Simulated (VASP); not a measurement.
The system is ZrWSe3.

```
CELL_PARAMETERS angstrom
3.50178 2.02176 3.18928
-3.50178 2.02176 3.18928
0.00000 -4.04351 3.18928
ATOMIC_POSITIONS crystal
Zr 0.50000 0.50000 0.50000
W 0.00000 0.00000 0.00000
Se 0.00000 0.00000 0.50000
Se 0.50000 0.00000 0.00000
Se 0.00000 0.50000 0.00000
```

The cell was generated, and may not be a known phase.

```yaml
Program: VASP 6.6.1
Task: relaxation of cell and atoms
Functional: PBE
Potentials_or_basis: VASP PAW PBE potentials, release 64 (Zr_sv, W_sv, Se)
Cutoff: 500 eV
k_mesh: 3 × 3 × 3
Occupations: gaussian, width 0.15 eV
Spin: no spin polarisation
```

At the start: pressure -9.5 GPa; volume 27.10 Å³/atom.

Q: How do energy, volume and symmetry change on relaxing?

A: Over 3 steps the energy falls by 120.9 meV/atom and the volume is 23.59 Å³/atom (-12.9 %); space group R-3m (No. 166, to 0.1 Å) before and after.

Step by step:
| step | energy change (eV) | largest force (eV/Å) | pressure (GPa) | volume (Å³) |
| --- | --- | --- | --- | --- |
| 1 | 0.0000 | 0.0000 | -9.52 | 135.48 |
| 2 | -0.2080 | 0.0000 | 12.16 | 106.29 |
| 3 | -0.6046 | 0.0000 | -0.17 | 117.95 |

Final structure:
```
Zr W Se
1.0
     3.34966    1.93393    3.03458
    -3.34966    1.93393    3.03458
     0.00000   -3.86786    3.03458
Zr W Se
1 1 3
Cartesian
  0.0000 0.0000 4.5519
  0.0000 0.0000 0.0000
  0.0000 -1.9339 1.5173
  1.6748 0.9670 1.5173
  -1.6748 0.9670 1.5173
```

Caveat: the k points lie up to 0.43 Å⁻¹ apart in the final cell; the highest band isn't always empty, so the run may have too few bands.

The PBE cell relaxation behind this (5 atoms in its input) took 1.7 min (wall time) on one MPI rank of Intel Xeon 8481C. Launch command: `mpirun -np 1 vasp_std > vasp.out`. The host was shared, so the time is rough.

A closer look at the VASP input:

There is a warning in the output of the VASP run above:

```
Your highest band is occupied at some k-points! Unless you are
performing a calculation for an insulator or semiconductor, without
unoccupied bands, you have included TOO FEW BANDS!! Please increase
the parameter NBANDS in file INCAR to ensure that the highest band
is unoccupied at all k-points. It is always recommended to include
a few unoccupied bands to accelerate the convergence of
molecular-dynamics runs (even for insulators or semiconductors),
since the presence of unoccupied bands improves wavefunction
prediction and helps to suppress 'band-crossings'.
```

With 26 bands the highest one wasn't always empty. A run without an empty band can't tell whether further states should be occupied, and if they should, its results are off.

So the calculation was run again with this line in the INCAR, and nothing else changed:

```
NBANDS = 37
```

The warning no longer appears.

|  | first run | second run |
| --- | --- | --- |
| relaxed volume per atom (Å³) | 23.59 | 23.59 |

Here the values hardly move, which could only be known by checking.

Both runs used VASP 6.6.1, the later one in a build with local bug fixes. The second took 63 s on one core of an Intel Xeon 6975P-C, on a shared host.
